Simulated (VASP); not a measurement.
# Zr5Ti3 in VASP: notebook

Zr5Ti3 is run at these levels: PBE; tasks: single point.

Everything below comes from runs of VASP 6.6.1. Logs are shortened: lines on timing, memory, paths and dates and some standing lists are left out, and cuts for length are marked.

## 1. The cell of the first run

The cell holds a disordered packing, 24 atoms: a = 8.094 Å, b = 7.894 Å, c = 8.125 Å, α = 90.12°, β = 85.96°, γ = 91.03°.

## 2. Single point, PBE

Input file INCAR:

```
SYSTEM = Zr5Ti3
  ALGO = Normal
  EDIFF = 1E-6
  ENCUT = 520
  GGA = PE
  ISIF = 2
  ISMEAR = -1
  ISYM = 0
  LASPH = .True.
  LCHARG = .False.
  LREAL = Auto
  LWAVE = .False.
  NBANDS = 162
  NELM = 100
  PREC = Accurate
  SIGMA = 0.2568
```

Input file KPOINTS:

```
Automatic mesh
0
Gamma
  1 1 1
  0.25 0.25 0.25
```

Input file POSCAR:

```
Zr5Ti3
1.0
    8.0883500000     -0.0717440000      0.2860350000
   -0.0717440000      7.8939330000     -0.0068350000
    0.2860350000     -0.0068350000      8.1197920000
Zr Ti
15 9
Direct
    0.7422435460      0.0786498136      0.3682278978
    0.0641450910      0.4542351023      0.8818490616
    0.9273891907      0.8230379001      0.7665588844
    0.2295825838      0.1019591289      0.8284359053
    0.1413245902      0.0848158597      0.2663529974
    0.6048386724      0.7149171706      0.5780101792
    0.5144523549      0.1497382969      0.1090290345
    0.9398950828      0.4367479632      0.2319424294
   -0.0419163562      0.1501009352      0.5563969477
    0.0841167821      0.7950645199      0.0601574427
    0.7043942562      0.4473041490      0.9223000925
    0.3015982303      0.4360938113      0.0989706450
    0.4050828172      0.4084265338      0.7454911076
    0.7665895480      0.4251424721      0.5852215682
    0.3574654392      0.1418815885      0.5111562136
    0.4418415335      0.7880503299      0.9566973121
    0.2076657185      0.7718469458      0.6787574004
   -0.0477880337      0.7237867226      0.4512653936
    0.8964386340      0.1205862238      0.0503991213
    0.2081495551      0.4517477111      0.4946133642
    0.3672507434      0.7886712315      0.3562287065
    0.6964869289      0.7805092714      0.1690031151
    0.6050526342      0.4851965951      0.2765936724
    0.5960519937      0.0479534443      0.8076257409
```

Potentials or basis: VASP PAW PBE potentials, release 64 (Zr_sv, Ti_sv).

On the command line:

```sh
$ cat potpaw_PBE.64/Zr_sv/POTCAR potpaw_PBE.64/Ti_sv/POTCAR > POTCAR
$ mpirun -np 1 vasp_std > vasp.out
```

OUTCAR:

```text
SYSTEM = Zr5Ti3
   EDIFF = 1E-6
   ENCUT = 520
   GGA = PE
   ISIF = 2
   ISMEAR = -1
   ISYM = 0
   LASPH = .True.
   LREAL = Auto
   NELM = 100
   PREC = Accurate

 ion  position               nearest neighbor table
   1  0.742  0.079  0.368-   9 2.46  19 2.81  22 2.89   7 2.96  14 3.26   5 3.28  15 3.29   8 3.37
                            18 3.40   6 3.47
   2  0.064  0.454  0.882-  12 2.70  11 2.91  13 2.93   8 2.95  10 3.06   4 3.12  17 3.16  19 3.21
                            20 3.28   3 3.29  14 3.53   9 3.70
   3  0.927  0.823  0.767-  17 2.37  18 2.67  10 2.79   9 3.09   6 3.22  24 3.24  19 3.29   2 3.29
                             4 3.33  11 3.63  14 3.72
   4  0.230  0.102  0.828-  15 2.73  13 2.84  17 2.88  24 3.00   2 3.12  19 3.14  10 3.23   9 3.25
                            16 3.25   3 3.33   7 3.37  12 3.50   5 3.58
   5  0.141  0.085  0.266-   9 2.75  19 2.76  15 2.77  10 2.88  21 3.11   7 3.23   8 3.27   1 3.28
                            12 3.30   4 3.58
   6  0.605  0.715  0.578-  14 2.66  21 2.80  18 2.92  23 3.04  13 3.14  24 3.22   3 3.22  17 3.30
                            16 3.31  22 3.39   1 3.47  11 3.65
   7  0.514  0.150  0.109-  24 2.62  12 2.87   1 2.96  23 3.08  19 3.11  11 3.12  16 3.17   5 3.23
                            22 3.34   4 3.37  15 3.42  13 3.76
   8  0.940  0.437  0.232-  23 2.74  18 2.88  19 2.92   2 2.95  12 3.05  14 3.11  20 3.15  11 3.26
                             5 3.27  10 3.31   1 3.37   9 3.49
   9  0.958  0.150  0.556-   1 2.46  14 2.69   5 2.75   3 3.09  20 3.12  15 3.23   4 3.25   8 3.49
                             2 3.70
  10  0.084  0.795  0.060-   3 2.79   5 2.88  16 2.96  19 3.01   2 3.06  17 3.19  22 3.20   4 3.23
                             8 3.31  18 3.33  12 3.39
  11  0.704  0.447  0.922-  14 2.76   2 2.91  13 2.91  23 2.95   7 3.12  19 3.25   8 3.26  22 3.30
                            24 3.40  12 3.47   3 3.63   6 3.65
  12  0.302  0.436  0.099-   2 2.70   7 2.87  13 2.94  23 2.95   8 3.05  16 3.17  20 3.25   5 3.30
                            10 3.39  11 3.47   4 3.50
  13  0.405  0.408  0.745-  20 2.70   4 2.84  15 2.87  11 2.91   2 2.93  12 2.94  14 3.12   6 3.14
                            24 3.32  17 3.37   7 3.76
  14  0.767  0.425  0.585-   6 2.66   9 2.69  11 2.76  18 2.94  23 2.95   8 3.11  13 3.12   1 3.26
                             2 3.53   3 3.72
  15  0.357  0.142  0.511-   4 2.73  20 2.76   5 2.77  13 2.87  21 3.06   9 3.23  24 3.29   1 3.29
                            17 3.39   7 3.42
  16  0.442  0.788  0.957-  24 2.63  22 2.78  10 2.96   7 3.17  12 3.17   4 3.25   6 3.31
  17  0.208  0.772  0.679-   3 2.37  21 2.84   4 2.88  18 2.89   2 3.16  10 3.19   6 3.30  13 3.37
                            15 3.39
  18  0.952  0.724  0.451-   3 2.67   8 2.88  17 2.89   6 2.92  14 2.94  10 3.33   1 3.40
  19  0.896  0.121  0.050-   5 2.76   1 2.81   8 2.92  10 3.01   7 3.11   4 3.14   2 3.21  11 3.25
                             3 3.29
  20  0.208  0.452  0.495-  13 2.70  15 2.76   9 3.12   8 3.15  12 3.25   2 3.28
  21  0.367  0.789  0.356-   6 2.80  17 2.84  15 3.06   5 3.11
  22  0.696  0.781  0.169-  23 2.57  16 2.78   1 2.89  10 3.20  11 3.30   7 3.34   6 3.39
  23  0.605  0.485  0.277-  22 2.57   8 2.74  11 2.95  14 2.95  12 2.95   6 3.04   7 3.08
  24  0.596  0.048  0.808-   7 2.62  16 2.63   4 3.00   6 3.22   3 3.24  15 3.29  13 3.32  11 3.40

IMPORTANT INFORMATION: All symmetrisations will be switched off!
NOSYMM: (Re-)initialisation of all symmetry stuff for point group C_1.

----------------------------------------------------------------------------------------

                                     Primitive cell

  volume of cell :     517.7520

  direct lattice vectors                    reciprocal lattice vectors
     8.088350000 -0.071744000  0.286035000     0.123798747  0.001121370 -0.004360101
    -0.071744000  7.893933000 -0.006835000     0.001121370  0.126689815  0.000067141
     0.286035000 -0.006835000  8.119792000    -0.004360101  0.000067141  0.123309513

  length of vectors
     8.093724047  7.894261975  8.124831374     0.123880578  0.126694795  0.123386592

  position of ions in fractional coordinates (direct lattice)
     0.742243546  0.078649814  0.368227898
     0.064145091  0.454235102  0.881849062
     0.927389191  0.823037900  0.766558884
     0.229582584  0.101959129  0.828435905
     0.141324590  0.084815860  0.266352997
     0.604838672  0.714917171  0.578010179
[... 16 lines left out ...]
     0.605052634  0.485196595  0.276593672
     0.596051994  0.047953444  0.807625741

  ion indices of the primitive-cell ions
   primitive index   ion index
                 1           1
                 2           2
                 3           3
                 4           4
                 5           5
                 6           6
[... 16 lines left out ...]
                23          23
                24          24

----------------------------------------------------------------------------------------

 KPOINTS: Automatic mesh

Automatic generation of k-mesh.
 Grid dimensions read from file:
 generate k-points for:    1    1    1

 Generating k-lattice:

  Cartesian coordinates                     Fractional coordinates (reciprocal lattice)
     0.123798747  0.001121370 -0.004360101     1.000000000 -0.000000000 -0.000000000
     0.001121370  0.126689815  0.000067141    -0.000000000  1.000000000 -0.000000000
    -0.004360101  0.000067141  0.123309513     0.000000000  0.000000000  1.000000000

  Length of vectors
     0.123880578  0.126694795  0.123386592

  Shift w.r.t. Gamma in fractional coordinates (k-lattice)
     0.250000000  0.250000000  0.250000000

 Subroutine IBZKPT returns following result:
 ===========================================

 Found      1 irreducible k-points:

 Following reciprocal coordinates:
            Coordinates               Weight
  0.250000  0.250000  0.250000      2.000000
   k-points           NKPTS =      1   k-points in BZ     NKDIM =      1   number of bands    NBANDS=    162
   number of dos      NEDOS =    301   number of ions     NIONS =     24
   total plane-waves  NPLWV = 216000
   dimension x,y,z NGX =    60 NGY =   60 NGZ =   60
   dimension x,y,z NGXF=   120 NGYF=  120 NGZF=  120
   ions per type =              15   9
   NGX,Y,Z   is equivalent  to a cutoff of  12.32, 12.64, 12.28 a.u.
   NGXF,Y,Z  is equivalent  to a cutoff of  24.65, 25.27, 24.55 a.u.
 SYSTEM =  Zr5Ti3
   PREC   = accura    normal or accurate (medium, high low for compatibility)
   ISTART =      0    job   : 0-new  1-cont  2-samecut
   ICHARG =      2    charge: 1-file 2-atom 10-const
   ISPIN  =      1    spin polarized calculation?
   LNONCOLLINEAR =      F non collinear calculations
   LSORBIT =      F    spin-orbit coupling
   LASPH  =      T    aspherical Exc in radial PAW
   ENCUT  =  520.0 eV  38.22 Ry    6.18 a.u.  15.05 14.68 15.11*2*pi/ulx,y,z
   NELM   =    100;   NELMIN=  2; NELMDL= -5     # of ELM steps
   EDIFF  = 0.1E-05   stopping-criterion for ELM
   LREAL  =      T    real-space projection
   EDIFFG = 0.1E-04   stopping-criterion for IOM
   NSW    =      0    number of steps for IOM
   IBRION =     -1    ionic relax: 0-MD 1-quasi-New 2-CG
   NFREE  =      0    steps in history (QN), initial steepest desc. (CG)
   ISIF   =      2    stress and relaxation
   ISYM   =      0    0-nonsym 1-usesym 2-fastsym
   POTIM  = 0.5000    time-step for ionic-motion
   TEBEG  =    0.0;   TEEND  =   0.0 temperature during run
   PSTRESS=    0.0 pullay stress
   NELECT =     288.0000    total number of electrons
   NUPDOWN=      -1.0000    fix difference up-down
   EMIN   =  10.00;   EMAX   =-10.00  energy-range for DOS
   EFERMI =   0.00;   METHOD = LEGACY
   ISMEAR =    -1;   SIGMA  =   0.26  broadening in eV -4-tet -1-fermi 0-gaus
   EFERMI_NEDOS =   21; number of points for ismear=-14 and -15
   IALGO  =     38    algorithm
   IMIX   =      4    mixing-type and parameters
     AMIX     =   0.40;   BMIX     =  1.00
     AMIX_MAG =   1.60;   BMIX_MAG =  1.00
  volume/ion in A,a.u.               =      21.57       145.58
  Fermi-wavevector in a.u.,A,eV,Ry     =   1.346372  2.544274 24.663519  1.812718
  Thomas-Fermi vector in A             =   2.474209
   LORBIT       =      0    0 simple, 1 ext, 2 COOP (PROOUT), +10 PAW based schemes
   GGA     = PE    functional components
   LHFCALC =     F    Hartree Fock is set to
   AEXX    =    0.0000 exact exchange contribution
   IVDW    =     0    specifies the selected vdW correction
   LEPSILON=     F    determine dielectric tensor
   LRPA    =     F    only Hartree local field effects (RPA)
 non-spin polarized calculation
  energy-cutoff  :      520.00
  volume of cell :      517.75
 maximum number of plane-waves:     13944
 NGX is ok and might be reduce to    60
   NGX = 31   NGY = 29   NGZ = 31

 number of electron     288.0000013 magnetization

 Free energy of the ion-electron system (eV)
  ---------------------------------------------------
  ext. energy  EPLUGINS =         0.00000000
  ---------------------------------------------------
  free energy    TOTEN  =      -192.72037595 eV

  energy without entropy =     -185.06009666  energy(sigma->0) =     -188.89023630

 E-fermi :   8.2660     XC(G=0): -11.0273

 val. band max:        8.2174559097   @ k =   0.2500   0.2500   0.2500
 cond. band min:       8.2926960836   @ k =   0.2500   0.2500   0.2500
 fundamental gap:      0.0752401739
 Fermi energy:         8.2660336758

 k-point     1 :       0.2500    0.2500    0.2500
  band No.  band energies     occupation
      1     -48.6164      2.00000
      2     -48.5205      2.00000
      3     -48.4833      2.00000
      4     -48.4564      2.00000
      5     -48.4453      2.00000
      6     -48.4414      2.00000
[... 148 lines left out ...]
    155       8.8444      0.19033
    156       8.8924      0.16048
 [bands above 156 left out]

------------------------ aborting loop because EDIFF is reached ----------------------------------------

  FORCE on cell =-STRESS in cart. coord.  units (eV):
  Direction    XX          YY          ZZ          XY          YZ          ZX
  --------------------------------------------------------------------------------------
  -------------------------------------------------------------------------------------
  Total       13.5084941     -1.9541257     15.5367190     -4.0279054      7.0453102      0.2444380
  in kB       41.8018732     -6.0470187     48.0781910    -12.4643049     21.8016280      0.7564103
  external PRESSURE =      27.9443485 kB  Pullay stress =       0.0000000 kB

 VOLUME and BASIS-vectors are now :
 -----------------------------------------------------------------------------
  energy-cutoff  :      520.00
  volume of cell :      517.75
      direct lattice vectors                 reciprocal lattice vectors
     8.088350000 -0.071744000  0.286035000     0.123798747  0.001121370 -0.004360101
    -0.071744000  7.893933000 -0.006835000     0.001121370  0.126689815  0.000067141
     0.286035000 -0.006835000  8.119792000    -0.004360101  0.000067141  0.123309513

 POSITION                                       TOTAL-FORCE (eV/Angst)
 -----------------------------------------------------------------------------------
      6.10321      0.56509      3.20170        -1.333107     -0.895170     -0.008150
      0.73848      3.57507      7.17567        -1.096208      0.132066     -2.056558
      7.66126      6.42523      6.48394        -3.059099     -0.115920      1.129195
      2.08659      0.78272      6.79170        -0.880177     -0.496215      2.059091
      1.21318      0.65757      2.20258         0.501638     -0.167811     -1.245365
      5.00619      5.59616      4.86144        -0.751910      1.874096      0.138791
[... 16 lines left out ...]
      4.93818      3.78481      2.41563        -1.540768     -0.689430      0.873820
      5.04865      0.33026      6.72792         1.001666      0.547957     -1.646112
 -----------------------------------------------------------------------------------
    total drift:                                0.031547     -0.013888     -0.003565

  FREE ENERGIE OF THE ION-ELECTRON SYSTEM (eV)
  ---------------------------------------------------
  free  energy   TOTEN  =      -192.7203759450 eV

  energy  without entropy=     -185.0600966632  energy(sigma->0) =     -188.89023630
```

Wall time 6.8 min (1 thread of Intel Xeon 6975P-C (Granite Rapids), shared host); peak memory 0.55 GiB.

What came out:

* Free energy: -192.7204 eV
* Pressure: 2.8 GPa
* Largest force: 3.385 eV/Å

Forces in eV/Å, atoms in the order of the input:
```
Zr  -1.333 -0.895 -0.008
Zr  -1.096  0.132 -2.057
Zr  -3.059 -0.116  1.129
Zr  -0.880 -0.496  2.059
Zr   0.502 -0.168 -1.245
Zr  -0.752  1.874  0.139
Zr  -0.276 -1.059  0.873
Zr   0.000 -0.205  0.389
Zr   1.808 -0.435  2.828
Zr   0.395 -0.369  1.020
Zr  -0.135  0.780  1.399
Zr   0.544  0.769  1.388
Zr   1.432  0.893 -0.039
Zr   0.309 -0.580 -0.435
Zr   1.671 -0.834 -1.247
Ti  -0.418 -0.685  0.313
Ti   2.195 -0.274 -0.589
Ti   0.795  0.537 -1.299
Ti  -0.599 -0.087 -1.538
Ti  -0.797  0.887 -0.679
Ti  -0.348 -0.337 -1.144
Ti   0.581  0.810 -0.483
Ti  -1.541 -0.689  0.874
Ti   1.002  0.548 -1.646
```

Caveat: the k points lie up to 0.80 Å⁻¹ apart; the atoms stand as in a frame of molecular dynamics; so wide a smearing shifts energies and pressures.

## 3. Single point, PBE

Input file INCAR:

```
SYSTEM = Zr5Ti3
PREC     = Accurate       ! precision mode
ENCUT    = 520            ! plane-wave cutoff, eV
EDIFF    = 1E-6           ! SCF threshold, eV
ISMEAR   = -1             ! smearing method
SIGMA    = 0.2568         ! smearing width, eV
LREAL    = Auto         
LASPH    = .TRUE.         ! aspherical terms in the spheres
NELM     = 60             ! most SCF steps
ALGO     = Normal         ! electronic algorithm
ISIF     = 2              ! what is computed and relaxed
LWAVE    = .FALSE.        ! write WAVECAR
LCHARG   = .TRUE.         ! write CHGCAR
GGA      = PE             ! functional
LELF     = .TRUE.         ! ELF
LVHAR    = .TRUE.       
NBANDS   = 162            ! bands
ISYM     = 0
```

KPOINTS is that of step 2.

Input file POSCAR:

```
Zr5Ti3
1.0
    8.0883500000     -0.0717440000      0.2860350000
   -0.0717440000      7.8939330000     -0.0068350000
    0.2860350000     -0.0068350000      8.1197920000
Zr Ti
15 9
Direct
    0.7122234126      0.0680907348      0.3948707770
    0.0228195541      0.4962787831      0.8598824791
    0.8874142517      0.8418494014      0.8266456216
    0.2225983756      0.1555370695      0.8137685263
    0.1259464690      0.0607287825      0.2857405686
    0.6138770241      0.7222007536      0.5643552110
    0.4959976190      0.1218598839      0.1117638522
    0.9652762340      0.4345022322      0.1901582005
   -0.0167694362      0.1711755862      0.5518236958
    0.0557853756      0.7923715650      0.0622939959
    0.6906826783      0.4252824720      1.0124363267
    0.3005566678      0.4362162572      0.1439312499
    0.4280602320      0.5312087072      0.7815933712
    0.7811292356      0.3981045351      0.6541610602
    0.4158195031      0.0888034182      0.4242398130
    0.3832349152      0.7959402697      0.9498691164
    0.2074896262      0.8499737879      0.5798094675
   -0.0424272218      0.7374677795      0.4538609194
    0.8646644176      0.1302307629      0.0244964207
    0.1658354179      0.4736182845      0.5146026459
    0.3817988081      0.7228835266      0.3049527730
    0.6962226452      0.8052377373      0.0863130183
    0.5068495246      0.4428760391      0.3566009270
    0.5956462928      0.1224242599      0.8188526359
```

Potentials or basis: VASP PAW PBE potentials, release 64 (Zr_sv, Ti_sv).

On the command line:

```sh
$ cat potpaw_PBE.64/Zr_sv/POTCAR potpaw_PBE.64/Ti_sv/POTCAR > POTCAR
$ mpirun -np 1 vasp_std > vasp.out
```

Wall time 4 min (1 thread of Intel Xeon 6975P-C (Granite Rapids), shared host); peak memory 0.54 GiB.

Results (log left out):

- Free energy: -188.5014 eV
- Pressure: 4.8 GPa
- Largest force: 4.434 eV/Å

Forces in eV/Å, atoms in the order of the input:
```
Zr   2.604 -0.294 -0.948
Zr   2.012 -0.222 -1.381
Zr  -1.074  0.490 -4.274
Zr   0.119  0.183  0.793
Zr  -0.144 -0.482 -2.277
Zr   0.031  1.608 -0.029
Zr  -0.797 -1.085 -0.929
Zr  -1.234 -0.497  3.397
Zr   0.427 -1.265  2.090
Zr   1.321  0.209  1.783
Zr  -1.318  1.911  0.205
Zr  -0.603 -0.316 -1.329
Zr  -0.926 -2.404 -0.755
Zr  -1.393  1.097 -1.407
Zr  -1.847  0.439  3.488
Ti   0.539  1.498 -0.026
Ti   0.514 -0.407  1.771
Ti  -0.410 -0.007 -0.548
Ti   0.864 -0.078 -0.323
Ti   0.899  0.253 -0.370
Ti  -1.006  1.976 -0.481
Ti  -0.984 -0.494  1.955
Ti   2.102 -1.188  1.563
Ti   0.304 -0.924 -1.967
```

Stress tensor (GPa, compression positive):
```
7.68 0.22 0.57
0.22 1.63 2.54
0.57 2.54 5.06
```

Levels at points of the mesh, in eV from the Fermi level:
```
           k point  band 143  band 144  band 145  band 146  band 147  band 148
(0.25, 0.25, 0.25)     -0.06     -0.04     -0.01      0.07      0.12      0.18
```

Caveat: the k points lie up to 0.80 Å⁻¹ apart; the atoms stand as in a frame of molecular dynamics; so wide a smearing shifts energies and pressures.

(Continued in part 2 of 2.)

Follow-up:

The output of some of the VASP runs behind these results holds a warning:

```
Your highest band is occupied at some k-points! Unless you are
performing a calculation for an insulator or semiconductor, without
unoccupied bands, you have included TOO FEW BANDS!! Please increase
the parameter NBANDS in file INCAR to ensure that the highest band
is unoccupied at all k-points. It is always recommended to include
a few unoccupied bands to accelerate the convergence of
molecular-dynamics runs (even for insulators or semiconductors),
since the presence of unoccupied bands improves wavefunction
prediction and helps to suppress 'band-crossings'.
```

With so few bands the highest one wasn't always empty. A run without an empty band can't tell whether further states should be occupied, and if they should, its results are off.

Each run in the table below was done again with the change shown and all else as before. The warning no longer appears. No other runs are compared here.

| run | change | quantity | first run | second run |
| --- | --- | --- | --- | --- |
| Zr5Ti3, PBE, 1×1×1 mesh | NBANDS 162 → 227 | energy per atom, σ → 0 (eV) | -7.8704 | -7.8668 |
| Zr5Ti3, PBE, 1×1×1 mesh, LELF .TRUE., LVHAR .TRUE. | NBANDS 162 → 227 | energy per atom, σ → 0 (eV) | -7.6991 | -7.6958 |

As far as this setting goes, the second runs' values are the better ones. The other settings and the input cells are as before, and weren't tested. What the text above works out from the first values needs another look.

All runs used VASP 6.6.1, the later ones in a build with local bug fixes that don't change this comparison. The second runs took 5.2 min to 7.2 min each on one core of an Intel Xeon, on a shared host.
